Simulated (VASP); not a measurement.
# Al3InN4 (P1) in VASP: relaxation of cell and atoms with PBE

Aim: the relaxation of cell and atoms of Al3InN4 with PBE.

All numbers are computed with VASP 6.6.1; they aren't measurements. Logs are shortened: lines on timing, memory, paths and dates and some standing lists are left out, and cuts for length are marked.

## 1. The structure

The typed cell holds 8 atoms: a = 5.672 Å, b = 5.657 Å, c = 5.704 Å, α = 131.33°, β = 132.88°, γ = 70.86°.

The cell was built by a generator and needn't be a form met in nature.

## 2. Relaxation of cell and atoms, PBE

File INCAR:

```
PREC = Normal
ENCUT = 520
EDIFF = 1E-5
ISMEAR = 0
SIGMA = 0.05
LREAL = Auto
LASPH = T
NELM = 80
ALGO = Fast
ISIF = 3
LWAVE = F
LCHARG = F
GGA = PE
IBRION = 2
NSW = 110
EDIFFG = -0.03
ISYM = 0
KPAR = 2
```

File KPOINTS:

```
regular mesh
0
Gamma
  5 5 5
```

File POSCAR:

```
Al3InN4
1.0
   -2.3984964500      2.2531551300      4.6191654800
    2.3122135200     -2.3229374600      4.6108294100
    2.3691274400      2.2935684500     -4.6544194200
Al In N
3 1 4
Direct
    0.4588500400      0.5702507600      0.9946279800
    0.2553549000      0.7064475700      0.4204937000
    0.6676025700      0.1782538100      0.3939140500
    0.0709428700      0.0066449400      0.0892286600
    0.0751767400      0.1006645700      0.4970810700
    0.5963104500      0.6188347900      0.4746199400
    0.3316510200      0.8896729600      0.9733128200
    0.8506619200      0.4147761100      0.9661195200
```

Potentials or basis: VASP PAW PBE potentials, release 64 (Al, In_d, N).

Command:

```bash
$ cat potpaw_PBE.64/Al/POTCAR potpaw_PBE.64/In_d/POTCAR potpaw_PBE.64/N/POTCAR > POTCAR
$ mpirun -np 2 vasp_std > vasp.out
```

OUTCAR:

```text
PREC = Normal
   ENCUT = 520
   EDIFF = 1E-5
   ISMEAR = 0
   LREAL = Auto
   LASPH = T
   NELM = 80
   ISIF = 3
   GGA = PE
   IBRION = 2
   NSW = 110
   EDIFFG = -0.03
   ISYM = 0

 ion  position               nearest neighbor table
   1  0.459  0.570  0.995-   7 1.77   6 2.10   8 2.18   5 2.30   3 2.66   4 2.74   2 2.93   4 3.01
                             2 3.20   4 3.59
   2  0.255  0.706  0.420-   6 1.69   8 1.86   5 2.01   7 2.31   4 2.82   1 2.93   3 3.12   1 3.20
                             3 3.20   4 3.24   3 3.34   4 3.38
   3  0.668  0.178  0.394-   7 1.64   5 1.93   8 2.01   6 2.16   1 2.66   4 2.71   2 3.12   2 3.20
                             4 3.30   2 3.34   4 3.61   4 3.63
   4  0.071  0.007  0.089-   7 1.78   5 2.00   6 2.28   8 2.54   3 2.71   1 2.74   2 2.82   1 3.01
                             2 3.24   3 3.30   2 3.38   1 3.59   3 3.61   3 3.63
   5  0.075  0.101  0.497-   3 1.93   4 2.00   2 2.01   1 2.30
   6  0.596  0.619  0.475-   2 1.69   1 2.10   3 2.16   4 2.28
   7  0.332  0.890  0.973-   3 1.64   1 1.77   4 1.78   2 2.31
   8  0.851  0.415  0.966-   2 1.86   3 2.01   1 2.18   4 2.54

IMPORTANT INFORMATION: All symmetrisations will be switched off!
NOSYMM: (Re-)initialisation of all symmetry stuff for point group C_1.

----------------------------------------------------------------------------------------

                                     Primitive cell

  volume of cell :      98.2107

  direct lattice vectors                    reciprocal lattice vectors
    -2.398496450  2.253155130  4.619165480     0.002409842  0.220807335  0.110034338
     2.312213520 -2.322937460  4.610829410     0.214655740  0.002242288  0.110365998
     2.369127440  2.293568450 -4.654419420     0.215037015  0.221356164  0.003683726

  length of vectors
     5.671523869  5.657041422  5.704107397     0.246716927  0.241376818  0.308630910

  position of ions in fractional coordinates (direct lattice)
     0.458850040  0.570250760  0.994627980
     0.255354900  0.706447570  0.420493700
     0.667602570  0.178253810  0.393914050
     0.070942870  0.006644940  0.089228660
     0.075176740  0.100664570  0.497081070
     0.596310450  0.618834790  0.474619940
     0.331651020  0.889672960  0.973312820
     0.850661920  0.414776110  0.966119520

  ion indices of the primitive-cell ions
   primitive index   ion index
                 1           1
                 2           2
                 3           3
                 4           4
                 5           5
                 6           6
                 7           7
                 8           8

----------------------------------------------------------------------------------------

 KPOINTS: regular mesh

Automatic generation of k-mesh.
 Grid dimensions read from file:
 generate k-points for:    5    5    5

 Generating k-lattice:

  Cartesian coordinates                     Fractional coordinates (reciprocal lattice)
     0.000481968  0.044161467  0.022006868     0.200000000  0.000000000  0.000000000
     0.042931148  0.000448458  0.022073200     0.000000000  0.200000000 -0.000000000
     0.043007403  0.044271233  0.000736745     0.000000000 -0.000000000  0.200000000

  Length of vectors
     0.049343385  0.048275364  0.061726182

  Shift w.r.t. Gamma in fractional coordinates (k-lattice)
     0.000000000  0.000000000  0.000000000

 Subroutine IBZKPT returns following result:
 ===========================================

 Found     63 irreducible k-points:

 Following reciprocal coordinates:
            Coordinates               Weight
  0.000000  0.000000  0.000000      1.000000
  0.200000  0.000000 -0.000000      2.000000
  0.400000 -0.000000  0.000000      2.000000
 -0.000000  0.200000 -0.000000      2.000000
  0.200000  0.200000 -0.000000      2.000000
  0.400000  0.200000 -0.000000      2.000000
[... 16 lines left out ...]
 -0.200000  0.200000  0.200000      2.000000
 -0.000000  0.400000  0.200000      2.000000
 [... further k-points ...]
   k-points           NKPTS =     63   k-points in BZ     NKDIM =     63   number of bands    NBANDS=     26
   number of dos      NEDOS =    301   number of ions     NIONS =      8
   total plane-waves  NPLWV =  32768
   dimension x,y,z NGX =    32 NGY =   32 NGZ =   32
   dimension x,y,z NGXF=    64 NGYF=   64 NGZF=   64
   ions per type =               3   1   4
   NGX,Y,Z   is equivalent  to a cutoff of   9.38,  9.40,  9.33 a.u.
   NGXF,Y,Z  is equivalent  to a cutoff of  18.76, 18.81, 18.65 a.u.
 SYSTEM =  unknown system
   PREC   = normal    normal or accurate (medium, high low for compatibility)
   ISTART =      0    job   : 0-new  1-cont  2-samecut
   ICHARG =      2    charge: 1-file 2-atom 10-const
   ISPIN  =      1    spin polarized calculation?
   LNONCOLLINEAR =      F non collinear calculations
   LSORBIT =      F    spin-orbit coupling
   LASPH  =      T    aspherical Exc in radial PAW
   ENCUT  =  520.0 eV  38.22 Ry    6.18 a.u.  10.55 10.52 10.61*2*pi/ulx,y,z
   NELM   =     80;   NELMIN=  2; NELMDL= -5     # of ELM steps
   EDIFF  = 0.1E-04   stopping-criterion for ELM
   LREAL  =      T    real-space projection
   EDIFFG = -.3E-01   stopping-criterion for IOM
   NSW    =    110    number of steps for IOM
   IBRION =      2    ionic relax: 0-MD 1-quasi-New 2-CG
   NFREE  =      1    steps in history (QN), initial steepest desc. (CG)
   ISIF   =      3    stress and relaxation
   ISYM   =      0    0-nonsym 1-usesym 2-fastsym
   POTIM  = 0.5000    time-step for ionic-motion
   TEBEG  =    0.0;   TEEND  =   0.0 temperature during run
   PSTRESS=    0.0 pullay stress
   NELECT =      42.0000    total number of electrons
   NUPDOWN=      -1.0000    fix difference up-down
   EMIN   =  10.00;   EMAX   =-10.00  energy-range for DOS
   EFERMI =   0.00;   METHOD = LEGACY
   ISMEAR =     0;   SIGMA  =   0.05  broadening in eV -4-tet -1-fermi 0-gaus
   EFERMI_NEDOS =   21; number of points for ismear=-14 and -15
   IALGO  =     68    algorithm
   IMIX   =      4    mixing-type and parameters
     AMIX     =   0.40;   BMIX     =  1.00
     AMIX_MAG =   1.60;   BMIX_MAG =  1.00
  volume/ion in A,a.u.               =      12.28        82.84
  Fermi-wavevector in a.u.,A,eV,Ry     =   1.233403  2.330793 20.698303  1.521282
  Thomas-Fermi vector in A             =   2.368134
   LORBIT       =      0    0 simple, 1 ext, 2 COOP (PROOUT), +10 PAW based schemes
   GGA     = PE    functional components
   LHFCALC =     F    Hartree Fock is set to
   AEXX    =    0.0000 exact exchange contribution
   IVDW    =     0    specifies the selected vdW correction
   LEPSILON=     F    determine dielectric tensor
   LRPA    =     F    only Hartree local field effects (RPA)
 conjugate gradient relaxation of ions
 non-spin polarized calculation
 RMM-DIIS sequential band-by-band and
 Gauss-broadening in eV      SIGMA  =   0.05
  energy-cutoff  :      520.00
  volume of cell :       98.21
 maximum number of plane-waves:      2662
   NGX = 21   NGY = 21   NGZ = 21

--------------------------------------- Ionic step        1  -------------------------------------------

 number of electron      42.0000005 magnetization

 Free energy of the ion-electron system (eV)
  ---------------------------------------------------
  ext. energy  EPLUGINS =         0.00000000
  ---------------------------------------------------
  free energy    TOTEN  =       -48.76864194 eV

  energy without entropy =      -48.76864194  energy(sigma->0) =      -48.76864194

------------------------ aborting loop because EDIFF is reached ----------------------------------------

  FORCE on cell =-STRESS in cart. coord.  units (eV):
  Direction    XX          YY          ZZ          XY          YZ          ZX
  --------------------------------------------------------------------------------------
  -------------------------------------------------------------------------------------
  Total        8.3089488      3.7265534     10.8826772     -2.1518972      7.2345421     -5.1344886
  in kB      135.5494123     60.7937452    177.5363564    -35.1053307    118.0219011    -83.7623306
  external PRESSURE =     124.6265046 kB  Pullay stress =       0.0000000 kB
[... 107 lines left out ...]
  FREE ENERGIE OF THE ION-ELECTRON SYSTEM (eV)
  ---------------------------------------------------
  free  energy   TOTEN  =       -52.3445878134 eV

  energy  without entropy=      -52.3445878134  energy(sigma->0) =      -52.34458781

[... ionic steps 4 to 13 ...]

--------------------------------------- Ionic step       14  -------------------------------------------

 number of electron      42.0000002 magnetization

------------------------ aborting loop because EDIFF is reached ----------------------------------------

  FORCE on cell =-STRESS in cart. coord.  units (eV):
  Direction    XX          YY          ZZ          XY          YZ          ZX
  --------------------------------------------------------------------------------------
  -------------------------------------------------------------------------------------
  Total       -0.0664529     -0.1002519     -0.0791945     -0.0156635     -0.0737592      0.0485556
  in kB       -1.1274175     -1.7008398     -1.3435877     -0.2657417     -1.2513745      0.8237779
  external PRESSURE =      -1.3906150 kB  Pullay stress =       0.0000000 kB
[... 69 lines left out ...]
  energy  without entropy=      -54.9628626676  energy(sigma->0) =      -54.96286267

--------------------------------------- Ionic step       16  -------------------------------------------

 number of electron      42.0000001 magnetization

 Free energy of the ion-electron system (eV)
  ---------------------------------------------------
  ext. energy  EPLUGINS =         0.00000000
  ---------------------------------------------------
  free energy    TOTEN  =       -54.96306619 eV

  energy without entropy =      -54.96306619  energy(sigma->0) =      -54.96306619

 E-fermi :   6.2979     XC(G=0): -10.8604

 val. band max:        6.0533510178   @ k =   0.0000   0.0000   0.0000
 cond. band min:       8.4307891150   @ k =   0.0000   0.0000   0.0000
 fundamental gap:      2.3774380971
 Fermi energy:         6.2978891532

 k-point     1 :       0.0000    0.0000    0.0000
  band No.  band energies     occupation
      1      -8.7033      2.00000
      2      -7.5015      2.00000
      3      -7.4994      2.00000
      4      -7.4674      2.00000
      5      -6.6024      2.00000
      6      -6.5857      2.00000
[... 685 lines left out ...]
     25      12.4808      0.00000
     26      13.7779      0.00000

 [... further k-points ...]

------------------------ aborting loop because EDIFF is reached ----------------------------------------

  FORCE on cell =-STRESS in cart. coord.  units (eV):
  Direction    XX          YY          ZZ          XY          YZ          ZX
  --------------------------------------------------------------------------------------
  -------------------------------------------------------------------------------------
  Total        0.0623808      0.0376079      0.0585040      0.0056387      0.0274320     -0.0013646
  in kB        1.0594419      0.6387130      0.9936000      0.0957643      0.4658908     -0.0231755
  external PRESSURE =       0.8972516 kB  Pullay stress =       0.0000000 kB
[... 23 lines left out ...]
  FREE ENERGIE OF THE ION-ELECTRON SYSTEM (eV)
  ---------------------------------------------------
  free  energy   TOTEN  =       -54.9630661926 eV

  energy  without entropy=      -54.9630661926  energy(sigma->0) =      -54.96306619

 reached required accuracy - stopping structural energy minimisation
```

It took 18 min on 2 MPI ranks of Intel Xeon Platinum 8375C at 2.90GHz (Ice Lake), shared host; peak memory 0.25 GiB.

Results:

```yaml
Free_energy: -54.9631 eV
Relaxed_volume: 11.79 Å³/atom
Relaxed_cell: a = 5.556 Å, b = 5.558 Å, c = 5.558 Å, α = 131.48°, β = 131.46°, γ = 71.08°
Space_group_after_relaxing_to_0.05_Å: I-42m (No. 121)
Energy_gained_by_relaxing: 774.3 meV/atom
Ionic_steps: 16
Pressure_after_relaxing: 0.1 GPa
Largest_force_after_relaxing: 0.023 eV/Å
Band_gap_on_the_k_mesh: 2.38 eV, direct
```

Forces on the atoms (eV/Å):
```
Al  -0.007  0.010  0.004
Al   0.007 -0.002 -0.014
Al   0.008  0.007 -0.007
In   0.011 -0.019  0.009
N   -0.004 -0.008 -0.007
N   -0.006  0.002  0.002
N    0.002 -0.008  0.014
N   -0.012  0.019 -0.002
```

Step by step:
| step | energy change (eV) | largest force (eV/Å) | pressure (GPa) | volume (Å³) |
| --- | --- | --- | --- | --- |
| 1 | 0.0000 | 9.9258 | 12.46 | 98.21 |
| 2 | -2.3069 | 5.2306 | -13.59 | 112.06 |
| 3 | -3.5759 | 5.2889 | -10.91 | 104.79 |
| 4 | -5.4392 | 2.6084 | -1.95 | 95.59 |
| 5 | -5.4523 | 2.6874 | -0.53 | 94.81 |
| 6 | -5.9827 | 1.0578 | 2.82 | 92.80 |
| 7 | -5.9881 | 1.1161 | 3.32 | 92.57 |
| 8 | -6.1283 | 0.6518 | -1.46 | 95.18 |
| 9 | -6.1287 | 0.6681 | -1.75 | 95.34 |
| 10 | -6.1787 | 0.3243 | -0.12 | 94.43 |
| 11 | -6.1826 | 0.2819 | 0.52 | 94.11 |
| 12 | -6.1930 | 0.1222 | -0.05 | 94.42 |
| 13 | -6.1930 | 0.1250 | -0.03 | 94.43 |
| 14 | -6.1942 | 0.0386 | -0.14 | 94.44 |
| 15 | -6.1942 | 0.0427 | -0.10 | 94.44 |
| 16 | -6.1944 | 0.0232 | 0.09 | 94.34 |

Final structure:
```
Al In N
1.0
    -2.28315    2.28056    4.52323
     2.28575   -2.28665    4.52032
     2.28100    2.28787   -4.52218
Al In N
3 1 4
Direct
  0.47571 0.49829 0.97628
  0.22584 0.74799 0.47589
  0.72565 0.24796 0.47576
  0.97627 0.99862 0.97694
  0.11481 0.13707 0.52465
  0.56660 0.58893 0.42814
  0.38506 0.85906 0.97592
  0.83661 0.40763 0.97583
```

Levels at points of the mesh, in eV from the valence-band top:
```csv
k point,band 19,band 20,band 21,band 22,band 23,band 24
"(0.00, 0.00, 0.00)",-0.25,0.00,0.00,2.38,3.48,6.03
```

Caveat: spin-orbit coupling is left out, which moves the levels of the heavy elements. Expect the measured gap to be larger: semilocal functionals such as PBE lack the derivative discontinuity.

Checking the settings:

There is a warning in the output of the VASP run above:

```
You have a (more or less) 'small supercell' and for smaller cells
it is recommended to use the reciprocal-space projection scheme!
The real-space optimization is not efficient for small cells and it
is also less accurate ...
Therefore, set LREAL=.FALSE. in the INCAR file.
```

LREAL = Auto evaluates the projectors on a real-space grid. That approximation is meant to save time in large cells, and LREAL = .FALSE. avoids its error.

So the calculation was run again with this line in the INCAR, all else as before:

```
LREAL = .FALSE.
```

The warning no longer appears.

|  | first run | second run |
| --- | --- | --- |
| energy per atom, σ → 0 (eV) | -6.8704 | -6.8705 |
| relaxed volume per atom (Å³) | 11.79 | 11.80 |
| relaxed length of the first cell vector (Å) | 5.556 | 5.557 |
| relaxed length of the second cell vector (Å) | 5.558 | 5.558 |
| relaxed length of the third cell vector (Å) | 5.558 | 5.558 |
| gap on the k mesh (eV) | 2.38 | 2.38 |

Here the values hardly move, which could only be known by checking.

Both runs used VASP 6.6.1, the later one in a build with local bug fixes. The second took 32 min on one core of an Intel Xeon Platinum 8375C, on a shared host.
